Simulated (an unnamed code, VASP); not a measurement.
## GaSb: VASP beside the unnamed code

One calculation is typed for both programs; each brings its own data sets. How far apart do they land? The cell is taken from a series of runs on this material, whose earlier steps may have relaxed, scaled, displaced or heated it; both programs get it as it stands.

Program: the unnamed code. Level of theory: plane waves, with VASP 6.6.1 beside it; LDA. Results are calculated unless marked as measured.

## 1. Set-up

The cell holds 2 atoms: 1 Ga and 1 Sb. Its edges and angles: a = 4.482 Å, b = 4.482 Å, c = 25.200 Å, α = 90.0°, β = 90.0°, γ = 120.0°. Vacuum lies along c.

## 2. VASP: zone-centre phonons, LDA

Second derivatives magnify differences that forces hide, and they need a tight electronic threshold.

Lines of VASP's logs that name or quote its potential files are left out.

Contents of INCAR:

```
SYSTEM = GaSb
PREC = Accurate
ENCUT = 500
EDIFF = 1E-08
NELM = 120
ISMEAR = 0
SIGMA = 0.02
LREAL = .FALSE.
ALGO = Normal
GGA = CA
NBANDS = 15
LORBIT = 11
LWAVE = .FALSE.
LCHARG = .FALSE.
ISIF = 2
LDIPOL = .TRUE.
IDIPOL = 3
DIPOL = 0.5 0.5 0.397
LVHAR = .TRUE.
IBRION = 8
LASPH = .TRUE.
GGA_COMPAT = .FALSE.
NELMDL = -8
KPAR = 2
```

Contents of POSCAR:

```
GaSb
1.0
    4.4820350365      0.0000000000      0.0000000000
   -2.2410175183      3.8815562022      0.0000000000
    0.0000000000      0.0000000000     25.2000000000
Ga Sb
1 1
Direct
    0.3333333333      0.6666666667      0.4074519782
    0.6666666667      0.3333333333      0.3861988155
```

Contents of KPOINTS:

```
Automatic mesh
0
Gamma
9 9 1
0 0 0
```

The projector-augmented-wave data sets are Ga_d and Sb (LDA family, release 64).

Started as:

```sh
$ mpirun -np 2 vasp_std
```

Numbers of over 12 decimals in the logs are rounded to 6 here.

The log of the run:

```text
[banner, memory and clock lines left out]
running    2 mpi-ranks, on    1 nodes
 distrk:  each k-point on    1 cores,    2 groups
 distr:  one band on    1 cores,    1 groups

 POSCAR found type information on POSCAR GaSb
 POSCAR found :  2 types and       2 ions
 LDA part: xc-table for (Slater(with rela. corr.)+CA(PZ))
 , standard interpolation
 POSCAR, INCAR and KPOINTS ok, starting setup
 FFT: planning ... GRIDC
 FFT: planning ... GRID_SOFT
 FFT: planning ... GRID
 WAVECAR not read
 entering main loop
       N       E                     dE             d eps       ncg     rms          rms(c)
DAV:   1     0.660460248513E+02    0.66046E+02   -0.64778E+03   456   0.786E+02
DAV:   2    -0.220588529509E+01   -0.68252E+02   -0.66416E+02   445   0.164E+02
DAV:   3    -0.746810414145E+01   -0.52622E+01   -0.52365E+01   465   0.473E+01
DAV:   4    -0.765875358949E+01   -0.19065E+00   -0.19047E+00   485   0.106E+01
DAV:   5    -0.766592447525E+01   -0.71709E-02   -0.71707E-02   553   0.171E+00
DAV:   6    -0.766600297345E+01   -0.78498E-04   -0.78498E-04   505   0.189E-01
DAV:   7    -0.766600722716E+01   -0.42537E-05   -0.42543E-05   573   0.438E-02
DAV:   8    -0.766600728554E+01   -0.58383E-07   -0.57917E-07   529   0.498E-03    0.284E+00
DAV:   9    -0.753909565735E+01    0.12691E+00   -0.20242E-01   452   0.498E+00    0.157E+00
DAV:  10    -0.750373969880E+01    0.35356E-01   -0.87058E-02   458   0.186E+00    0.426E-01
DAV:  11    -0.750153191650E+01    0.22078E-02   -0.10902E-02   500   0.107E+00    0.122E-01
DAV:  12    -0.750160847642E+01   -0.76560E-04   -0.12072E-03   486   0.287E-01    0.427E-02
DAV:  13    -0.750177387166E+01   -0.16540E-03   -0.11018E-04   504   0.852E-02    0.215E-02
DAV:  14    -0.750202533945E+01   -0.25147E-03   -0.21541E-04   472   0.537E-02    0.227E-02
[...]
DAV:  21    -0.750287183337E+01   -0.10868E-04   -0.37730E-07   444   0.160E-03    0.453E-04
DAV:  22    -0.750287772201E+01   -0.58886E-05   -0.21748E-07   463   0.113E-03    0.195E-04
DAV:  23    -0.750287916067E+01   -0.14387E-05   -0.31690E-08   415   0.596E-04    0.660E-05
DAV:  24    -0.750287959419E+01   -0.43353E-06   -0.76751E-09   415   0.304E-04    0.607E-05
DAV:  25    -0.750287968516E+01   -0.90971E-07   -0.16185E-10   369   0.129E-04    0.201E-05
DAV:  26    -0.750287971572E+01   -0.30555E-07    0.51448E-10   369   0.630E-05    0.848E-06
DAV:  27    -0.750287973193E+01   -0.16208E-07    0.52225E-10   299   0.465E-05    0.436E-06
DAV:  28    -0.750287973292E+01   -0.99590E-09    0.78513E-10   411   0.260E-05
   1 F= -.75028797E+01 E0= -.75027404E+01  d E =-.278612E-03
 Linear response reoptimize wavefunctions to high precision
DAV:   1    -0.750287973648E+01   -0.35557E-08    0.79691E-10   369   0.179E-05
DAV:   2    -0.750287973642E+01    0.62755E-10    0.81988E-10   334   0.940E-06
 Linear response DOF=           4
 Linear response progress:
  Degree of freedom:   1/  4
       N       E                     dE             d eps       ncg     rms          rms(c)
RMM:   1    -0.168840408995E+00   -0.16884E+00   -0.62787E-03  1486   0.789E+00
RMM:   2    -0.167835903008E+00    0.10045E-02   -0.38347E-02  2172   0.138E+00    0.414E-02
RMM:   3    -0.167396284364E+00    0.43962E-03   -0.30334E-03  2362   0.385E-01    0.275E-02
RMM:   4    -0.167299074368E+00    0.97210E-04   -0.64746E-04  2473   0.156E-01    0.140E-02
RMM:   5    -0.167258865040E+00    0.40209E-04   -0.75913E-05  2485   0.538E-02    0.299E-03
RMM:   6    -0.167257140795E+00    0.17242E-05   -0.16170E-05  2515   0.229E-02    0.148E-03
RMM:   7    -0.167259923088E+00   -0.27823E-05   -0.65831E-07  2511   0.108E-02    0.302E-04
RMM:   8    -0.167258696828E+00    0.12263E-05   -0.29415E-06  2559   0.546E-03    0.939E-05
RMM:   9    -0.167258204632E+00    0.49220E-06   -0.22193E-06  2505   0.277E-03    0.916E-05
RMM:  10    -0.167258268424E+00   -0.63791E-07   -0.22416E-07  2538   0.147E-03    0.971E-05
RMM:  11    -0.167258581154E+00   -0.31273E-06   -0.27037E-07  2577   0.815E-04    0.599E-05
RMM:  12    -0.167258801689E+00   -0.22054E-06   -0.60789E-07  2473   0.454E-04    0.154E-05
RMM:  13    -0.167258805807E+00   -0.41173E-08    0.45597E-08  2507   0.265E-04    0.353E-05
 first order change of Fermi-energy  -0.16967E-03
 force on displaced ion       1 direction 1 :  -7.322   0.000  -0.000
 Linear response progress:
  Degree of freedom:   2/  4
       N       E                     dE             d eps       ncg     rms          rms(c)
RMM:   1    -0.170163955873E+00   -0.17016E+00    0.29383E-01   437   0.901E+00
RMM:   2    -0.172065212358E+00   -0.19013E-02   -0.19531E-02   677   0.109E+00    0.138E-01
RMM:   3    -0.168085309109E+00    0.39799E-02   -0.48349E-03   653   0.478E-01    0.434E-02
RMM:   4    -0.167514058283E+00    0.57125E-03   -0.17615E-03   623   0.258E-01    0.291E-02
RMM:   5    -0.167645771652E+00   -0.13171E-03   -0.73846E-04   717   0.121E-01    0.141E-02
RMM:   6    -0.167774517423E+00   -0.12875E-03   -0.42359E-05   680   0.365E-02    0.728E-03
RMM:   7    -0.167904916959E+00   -0.13040E-03   -0.31087E-05   663   0.220E-02    0.413E-03
RMM:   8    -0.167941941383E+00   -0.37024E-04   -0.16608E-05   759   0.110E-02    0.192E-03
RMM:   9    -0.167984395691E+00   -0.42454E-04   -0.14858E-05   649   0.780E-03    0.126E-03
RMM:  10    -0.167982781291E+00    0.16144E-05   -0.83863E-06   658   0.540E-03    0.702E-04
RMM:  11    -0.167983103512E+00   -0.32222E-06   -0.57400E-07   680   0.238E-03    0.463E-04
RMM:  12    -0.167978424956E+00    0.46786E-05   -0.11606E-06   697   0.205E-03    0.295E-04
RMM:  13    -0.167977127794E+00    0.12972E-05   -0.49199E-08   691   0.709E-04    0.147E-04
RMM:  14    -0.167974224123E+00    0.29037E-05   -0.60980E-08   636   0.677E-04    0.649E-05
RMM:  15    -0.167974453600E+00   -0.22948E-06   -0.14726E-08   676   0.296E-04    0.276E-05
RMM:  16    -0.167974453222E+00    0.37735E-09   -0.36969E-09   729   0.172E-04    0.258E-05
 first order change of Fermi-energy  -0.36895E+00
 force on displaced ion       1 direction 3 :   0.000  -0.000   1.598
 Linear response progress:
  Degree of freedom:   3/  4
       N       E                     dE             d eps       ncg     rms          rms(c)
RMM:   1    -0.305125352361E-01   -0.30513E-01   -0.73932E-05  2442   0.132E+00
RMM:   2    -0.265594558738E-01    0.39531E-02   -0.35803E-03  2248   0.380E-01    0.666E-02
RMM:   3    -0.266378078799E-01   -0.78352E-04   -0.27812E-04  2516   0.111E-01    0.335E-02
RMM:   4    -0.266706156305E-01   -0.32808E-04   -0.32265E-05  2423   0.419E-02    0.846E-03
RMM:   5    -0.266904032012E-01   -0.19788E-04   -0.61985E-06  2659   0.169E-02    0.264E-03
RMM:   6    -0.266842254512E-01    0.61777E-05   -0.74418E-07  2521   0.599E-03    0.902E-04
RMM:   7    -0.266847764674E-01   -0.55102E-06   -0.15430E-07  2627   0.219E-03    0.361E-04
RMM:   8    -0.266849457938E-01   -0.16933E-06   -0.33348E-08  2550   0.883E-04    0.670E-05
RMM:   9    -0.266851194896E-01   -0.17370E-06   -0.10970E-08  2668   0.348E-04    0.235E-05
RMM:  10    -0.266851205531E-01   -0.10636E-08    0.52100E-09  2552   0.139E-04    0.532E-06
 first order change of Fermi-energy   0.18281E-03
 force on displaced ion       2 direction 1 :  -7.246   0.001   0.000
 Linear response progress:
  Degree of freedom:   4/  4
       N       E                     dE             d eps       ncg     rms          rms(c)
RMM:   1    -0.385452081732E-01   -0.38545E-01    0.13837E-03   685   0.100E+00
RMM:   2    -0.385564248748E-01   -0.11217E-04   -0.16371E-03   706   0.236E-01    0.616E-02
RMM:   3    -0.380280562736E-01    0.52837E-03   -0.68336E-04   666   0.132E-01    0.214E-02
RMM:   4    -0.379765322266E-01    0.51524E-04   -0.96934E-05   724   0.595E-02    0.141E-02
RMM:   5    -0.380018259554E-01   -0.25294E-04   -0.21705E-05   743   0.242E-02    0.508E-03
RMM:   6    -0.380468779396E-01   -0.45052E-04   -0.43828E-06   729   0.108E-02    0.264E-03
RMM:   7    -0.381202957553E-01   -0.73418E-04   -0.35679E-06   728   0.685E-03    0.111E-03
RMM:   8    -0.381369412492E-01   -0.16645E-04   -0.15202E-06   706   0.428E-03    0.725E-04
RMM:   9    -0.381516627624E-01   -0.14722E-04   -0.11179E-06   666   0.258E-03    0.418E-04
RMM:  10    -0.381506901268E-01    0.97264E-06   -0.54735E-07   723   0.144E-03    0.221E-04
RMM:  11    -0.381481758432E-01    0.25143E-05   -0.44084E-07   676   0.120E-03    0.122E-04
RMM:  12    -0.381447615422E-01    0.34143E-05   -0.17433E-07   747   0.641E-04    0.513E-05
RMM:  13    -0.381437429580E-01    0.10186E-05   -0.24398E-08   712   0.337E-04    0.365E-05
RMM:  14    -0.381426521662E-01    0.10908E-05   -0.98465E-09   642   0.217E-04    0.127E-05
RMM:  15    -0.381426478554E-01    0.43109E-08   -0.16523E-09   696   0.789E-05    0.103E-05
 first order change of Fermi-energy   0.43421E-01
 force on displaced ion       2 direction 3 :  -0.000   0.000  -3.333
 Linear response finished
```

Parts of OUTCAR (step 2):

```text
ion  position               nearest neighbor table
   1  0.333  0.667  0.407-   2 2.64   2 2.64   2 2.64
   2  0.667  0.333  0.386-   1 2.64   1 2.64   1 2.64

  LATTYP: Found a hexagonal cell.
 ALAT       =     4.4820350365
 C/A-ratio  =     5.6224460083

 Subroutine GETGRP returns: Found  6 space group operations
 (whereof  6 operations were pure point group operations)

The static configuration has the point symmetry C_3v.

 Found     12 irreducible k-points:

   k-points           NKPTS =     12   k-points in BZ     NKDIM =     12   number of bands    NBANDS=     15

   dimension x,y,z NGX =    36 NGY =   36 NGZ =  192
   dimension x,y,z NGXF=    72 NGYF=   72 NGZF=  384

   ENCUT  =  500.0 eV  36.75 Ry    6.06 a.u.   8.17  8.17 45.95*2*pi/ulx,y,z

   NELECT =      18.0000    total number of electrons

 k-points in reciprocal lattice and weights: Automatic mesh
   0.00000000  0.00000000  0.00000000       0.012
   0.11111111 -0.00000000  0.00000000       0.074
   0.22222222  0.00000000  0.00000000       0.074
   0.33333333  0.00000000  0.00000000       0.074
   0.44444444  0.00000000  0.00000000       0.074
   0.11111111  0.11111111  0.00000000       0.074
   0.22222222  0.11111111  0.00000000       0.148
   0.33333333  0.11111111  0.00000000       0.148
   0.44444444  0.11111111  0.00000000       0.074
   0.22222222  0.22222222  0.00000000       0.074
   0.33333333  0.22222222  0.00000000       0.148
   0.33333333  0.33333333  0.00000000       0.025

 dipolmoment           0.000000      0.000000     -0.036067 electrons x Angstroem

 average (electrostatic) potential at core
       1 -75.2171       2 -96.7815

  Total       -2.2895623     -2.2895623     -0.0010651      0.0000000      0.0000000      0.0000000
  in kB       -8.3672236     -8.3672236     -0.0038925      0.0000000      0.0000000      0.0000000
  external PRESSURE =      -5.5794465 kB  Pullay stress =       0.0000000 kB

  energy-cutoff  :      500.00
  volume of cell :      438.41
      direct lattice vectors                 reciprocal lattice vectors
     4.482035037  0.000000000  0.000000000     0.223112937  0.128814314  0.000000000
    -2.241017518  3.881556202  0.000000000     0.000000000  0.257628628  0.000000000
     0.000000000  0.000000000 25.200000000     0.000000000  0.000000000  0.039682540

 POSITION                                       TOTAL-FORCE (eV/Angst)
 -----------------------------------------------------------------------------------
     -0.00000      2.58770     10.26779        -0.000000      0.000000      0.002904
      2.24102      1.29385      9.73221         0.000000     -0.000000     -0.002904
 -----------------------------------------------------------------------------------
    total drift:                               -0.000000     -0.000000      0.000413

 Eigenvectors and eigenvalues of the dynamical matrix
 ----------------------------------------------------

   1 f  =    6.341212 THz    39.843009 2PiTHz  211.520058 cm-1    26.225133 meV
             X         Y         Z           dx          dy          dz
     -0.000000  2.587704 10.267790     0.752200   -0.269188   -0.000000
      2.241018  1.293852  9.732210    -0.566274    0.202651    0.000000

   2 f  =    6.341212 THz    39.843009 2PiTHz  211.520058 cm-1    26.225133 meV
             X         Y         Z           dx          dy          dz
     -0.000000  2.587704 10.267790    -0.269188   -0.752200    0.000000
      2.241018  1.293852  9.732210     0.202651    0.566274    0.000000

   3 f  =    2.665794 THz    16.749680 2PiTHz   88.921329 cm-1    11.024835 meV
             X         Y         Z           dx          dy          dz
     -0.000000  2.587704 10.267790     0.000000    0.000000   -0.178188
      2.241018  1.293852  9.732210     0.000000    0.000000    0.983997

   4 f/i=    0.015870 THz     0.099713 2PiTHz    0.529360 cm-1     0.065632 meV
             X         Y         Z           dx          dy          dz
     -0.000000  2.587704 10.267790    -0.438312   -0.411845   -0.000000
      2.241018  1.293852  9.732210    -0.582223   -0.547067    0.000000

   5 f/i=    0.015870 THz     0.099713 2PiTHz    0.529360 cm-1     0.065632 meV
             X         Y         Z           dx          dy          dz
     -0.000000  2.587704 10.267790    -0.411845    0.438312   -0.000000
      2.241018  1.293852  9.732210    -0.547067    0.582223    0.000000

   6 f/i=    2.452965 THz    15.412433 2PiTHz   81.822103 cm-1    10.144643 meV
             X         Y         Z           dx          dy          dz
     -0.000000  2.587704 10.267790    -0.000000    0.000000    0.983997
      2.241018  1.293852  9.732210    -0.000000    0.000000    0.178188

 ELASTIC MODULI CONTR FROM IONIC RELAXATION (kBar)
 Direction    XX          YY          ZZ          XY          YZ          ZX
 --------------------------------------------------------------------------------
 XX         -38.4180    -14.1618    -26.9630      0.0000     -7.0677      0.0000
 YY         -14.1618    -38.4180    -26.9630      0.0000      7.0677     -0.0000
 ZZ         -26.9630    -26.9630    -27.6532      0.0000     -0.0000     -0.0000
 XY           0.0000      0.0000      0.0000    -12.1281     -0.0000    -10.7119
 YZ          -7.0677      7.0677     -0.0000     -0.0000     -4.1187      0.0000
 ZX           0.0000     -0.0000     -0.0000    -10.7119      0.0000     -9.4611
 --------------------------------------------------------------------------------

 vacuum level on the upper side and lower side of the slab         1.050         1.425
```

Energies printed during the response cycles are not total energies of the cell.

## Correction: the dipole correction in a response run

The input of VASP's phonon run in step 2 combines linear response (IBRION = 8) with the dipole correction (LDIPOL). VASP doesn't warn of that, but in this version the combination can spoil the modes that move atoms along the normal. The modes show it: a free slab can be moved in any direction at no cost, so three of them must be zero, yet only two lie within 10 cm⁻¹ of zero.

The rerun leaves the dipole correction out. Changes to INCAR:

```diff
-LDIPOL = .TRUE.
-IDIPOL = 3
-DIPOL = 0.5 0.5 0.397
-LVHAR = .TRUE.
-KPAR = 2
+KPAR = 4
```

KPAR shares the k points among the ranks. Before and after:

| run | LDIPOL |
| --- | --- |
| first run | on |
| rerun | off |
| finite displacements | on |

The modes in cm⁻¹, with imaginary ones negative and each column sorted, so that a row need not be the same vibration throughout:

| no. | first run | rerun | finite displacements |
| --- | --- | --- | --- |
| 1 | -81.8 | -1.0 | -0.9 |
| 2 | -0.5 | -0.5 | -0.3 |
| 3 | -0.5 | -0.5 | -0.3 |
| 4 | 88.9 | 110.7 | 109.5 |
| 5 | 211.5 | 211.5 | 211.2 |
| 6 | 211.5 | 211.5 | 211.2 |

Finite displacements (IBRION = 6) are an independent check, and do work with the dipole correction. Row by row, the rerun and that check differ by at most 1.2 cm⁻¹. The first run was on 2 MPI ranks of Intel Xeon Platinum 8488C (Sapphire Rapids), shared host. The new runs used another build of VASP 6.6.1, on 4 MPI ranks of AMD EPYC (Zen 4) in a virtual machine, shared host.

Row by row, the first run and the rerun differ most at no. 1 (-81.8 against -1.0 cm⁻¹) and no. 4 (88.9 against 110.7 cm⁻¹). These values supersede the first ones. Other numbers and conclusions above still rest on the first settings, and may be off too.

(Continued in part 2 of 2.)

[Lines on the potential files, build, host, timing and source positions are cut from VASP's logs without a mark.]

[Logs are printed without paths, hosts, clocks, repeated set-up lines and the standing remarks that a program may print on its own settings, such as how far it seeks lower states.]

[Hosts, paths, dates, database ids (printed as entryN), source tags and the programs' standing remarks are cut or masked in the printed files.]

[VASP runs that did not converge can be left out without a line of their own.]
